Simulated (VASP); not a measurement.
Crystal: In2GaAs3.

```xyz
6
Lattice="3.7018 0.0000 0.0000 0.0000 3.7018 0.0000 0.0000 0.0000 10.6847" Properties=species:S:1:pos:R:3 pbc="T T T"
In    0.0000    0.0000   10.6841
In    1.8509    1.8509    5.3592
Ga    1.8509    1.8509    1.8307
As    0.0000    0.0000    7.2089
As    0.0000    0.0000    3.4989
As    1.8509    1.8509    8.8147
```

The cell was built by a generator and needn't be a form met in nature.

| Property | Result |
| --- | --- |
| Program | VASP 6.6.1 |
| Task | relaxation of cell and atoms |
| Functional | PBE |
| Potentials or basis | VASP PAW PBE potentials, release 64 (In_d, Ga_d, As) |
| Cutoff | 520 eV |
| k mesh | 4 × 4 × 2 |
| Occupations | gaussian, width 0.15 eV |
| Spin | no spin polarisation |

At the start: pressure -4.7 GPa; volume 24.40 Å³/atom.

Problem. How do energy, volume and symmetry change on relaxing?

Solution. Over 22 steps the energy falls by 146.4 meV/atom and the volume is 23.28 Å³/atom (-4.6 %); space group P4mm (No. 99, to 0.05 Å).

The path:
```csv
step,energy change (eV),largest force (eV/Å),pressure (GPa),volume (Å³)
1,0.0000,0.7458,-4.72,146.42
2,-0.3365,0.6072,0.00,131.69
3,-0.3446,0.5655,0.96,129.61
4,-0.4679,0.6296,1.14,129.32
5,-0.6846,0.2612,2.68,127.89
6,-0.7685,0.4579,-0.20,135.81
7,-0.7726,0.6064,-1.31,139.56
8,-0.8306,0.3316,-1.04,142.78
9,-0.8337,0.3475,-1.94,143.62
10,-0.8515,0.4518,1.23,137.47
11,-0.8624,0.3063,0.21,139.85
12,-0.8622,0.3329,-0.09,140.06
13,-0.8624,0.2430,0.10,139.94
14,-0.8714,0.1659,-0.14,139.75
15,-0.8736,0.1348,-0.04,139.67
16,-0.8753,0.1166,-0.11,139.51
17,-0.8752,0.1938,-0.06,139.56
18,-0.8753,0.1069,-0.11,139.53
19,-0.8753,0.1756,0.05,139.54
20,-0.8786,0.0830,-0.20,139.67
21,-0.8784,0.1012,-0.24,139.66
22,-0.8785,0.0796,0.14,139.67
```

Final structure:
```yaml
crystal:
  lattice:
    - [3.34393, 0.00000, 0.00000]
    - [0.00000, 3.34393, 0.00000]
    - [0.00000, 0.00000, 12.49083]
  atoms:
    - { symbol: In, position: [0.00000, 0.00000, 0.99261] }
    - { symbol: In, position: [0.50000, 0.50000, 0.49794] }
    - { symbol: Ga, position: [0.50000, 0.50000, 0.18203] }
    - { symbol: As, position: [0.00000, 0.00000, 0.70438] }
    - { symbol: As, position: [0.00000, 0.00000, 0.31873] }
    - { symbol: As, position: [0.50000, 0.50000, 0.80431] }
```

Caveat: the k mesh is coarse (spacing up to 0.42 Å⁻¹), so the values aren't converged.

Run time: the PBE cell relaxation behind this (6 atoms in its input) needed 3.2 min on one MPI rank of Intel Xeon 6975P-C (Granite Rapids). The command was `mpirun -np 1 vasp_std > vasp.out`. The host was shared with other jobs, which can slow a run.

Refining the calculation:

The output of the VASP run above holds a warning:

```
Your highest band is occupied at some k-points! Unless you are
performing a calculation for an insulator or semiconductor, without
unoccupied bands, you have included TOO FEW BANDS!! Please increase
the parameter NBANDS in file INCAR to ensure that the highest band
is unoccupied at all k-points. It is always recommended to include
a few unoccupied bands to accelerate the convergence of
molecular-dynamics runs (even for insulators or semiconductors),
since the presence of unoccupied bands improves wavefunction
prediction and helps to suppress 'band-crossings'.
```

With 32 bands the highest one wasn't always empty. A run without an empty band can't tell whether further states should be occupied, and if they should, its results are off.

The run was repeated with this line in the INCAR, and nothing else changed:

```
NBANDS = 45
```

The warning no longer appears.

|  | first run | second run |
| --- | --- | --- |
| relaxed volume per atom (Å³) | 23.28 | 23.22 |
| relaxed length of the first cell vector (Å) | 3.344 | 3.344 |
| relaxed length of the third cell vector (Å) | 12.491 | 12.462 |

Here the values hardly move, which could only be known by checking.

Both runs used VASP 6.6.1, the later one in a build with local bug fixes. The second took 5.8 min on one core of an Intel Xeon 6975P-C, on a shared host.
